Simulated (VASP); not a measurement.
# PbO: G0W0 quasiparticle levels with PBE

Crystal: PbO.

```
CELL_PARAMETERS angstrom
0.00000 2.60652 2.60652
2.60652 0.00000 2.60652
2.60652 2.60652 0.00000
ATOMIC_POSITIONS crystal
Pb 0.00000 0.00000 0.00000
O 0.50000 0.50000 0.50000
```

```yaml
Program: VASP 6.6.1
Task: G0W0 quasiparticle levels
Functional: PBE
Potentials_or_basis: VASP PAW PBE potentials, release 64 (Pb_d_GW, O_GW)
Cutoff: 500 eV
k_mesh: 4 × 4 × 4
Occupations: gaussian, width 0.01 eV
Spin: no spin polarisation
Dipole_correction: no
GW_scheme: G0W0
GW_iterations: 1
Cutoff_of_the_response_function: 80
Frequency_points: 48
Empty_bands: 60
Further_INCAR_settings: ALGO = EVGW0; EDIFF = 1e-08; NBANDS = 71
```

- Band gap on the k mesh, mean-field level: 0.50 eV, direct
- Quasiparticle gap: 1.18 eV
- Least direct quasiparticle gap: 1.18 eV

Mean-field levels at points of the mesh, in eV from the valence-band top:
| k point | band 7 | band 8 | band 9 | band 10 | band 11 | band 12 | band 13 | band 14 | band 15 |
| --- | --- | --- | --- | --- | --- | --- | --- | --- | --- |
| (0.00, 0.00, 0.00) | -16.12 | -7.38 | -2.38 | -2.38 | -2.38 | 8.48 | 8.48 | 8.48 | 10.45 |
| (0.50, 0.00, 0.00) | -16.06 | -8.42 | -1.96 | -1.96 | 0.00 | 0.50 | 5.15 | 5.15 | 10.27 |
| (0.50, 0.50, 0.00) | -15.12 | -5.91 | -5.29 | -3.38 | -3.38 | 4.08 | 6.44 | 6.44 | 6.72 |

Wall time 4 min on 1 thread of Intel Xeon 8259CL, on a shared host, peak memory 0.34 GiB.

Caveat: the k points lie up to 0.52 Å⁻¹ apart; screening cutoff and mesh are small and nothing is extrapolated, so the quasiparticle values aren't converged; spin-orbit coupling is left out, which moves the levels of the heavy elements. A k mesh can miss the band edges.

Follow-up:

There is a warning in the output of the VASP run above:

```
Automatic setting of frequency mesh for GW failed. Frequency mesh
properly not suitable for determining QP energies. Consider
increasing number of kpoints.
```

The frequency grid, with NOMEGA = 48 and OMEGAMAX left to VASP, is too coarse for a Kohn–Sham gap of 0.50 eV. The warning speaks of k-points, but it appears when OMEGAMAX/NOMEGA is more than about half the Kohn–Sham gap, and a denser frequency grid ends it on the same k mesh.

So the calculation was run again with these lines in the INCAR, all else as before:

```
NOMEGA = 144
OMEGAMAX = 30
```

The warning no longer appears. A third run, with NOMEGA = 240, tests whether that is enough.

|  | first run | second run | third run |
| --- | --- | --- | --- |
| quasiparticle gap (eV) | 1.18 | 0.83 | 0.82 |
| least direct quasiparticle gap (eV) | 1.18 | 1.02 | 1.01 |

The coarse grid made the gap 0.35 eV wider than the second run's. Refining further moves it by only 0.01 eV, so about 0.82 eV is the value to keep from these settings. The k mesh, the bands and the response cutoff are unchanged, so this says nothing about their convergence.

All runs used VASP 6.6.1, the later ones in a build with local bug fixes that don't change this comparison. The second took 105 s on one core of an Intel Xeon 6975P-C, on a shared host.

The run was launched with:

```sh
cat potpaw_PBE.64/Pb_d_GW/POTCAR potpaw_PBE.64/O_GW/POTCAR > POTCAR
cp INCAR.step1 INCAR
mpirun -np 1 vasp_std > vasp.out
cp INCAR.step2 INCAR
mpirun -np 1 vasp_std > vasp.out
cp INCAR.step3 INCAR
mpirun -np 1 vasp_std > vasp.out
```
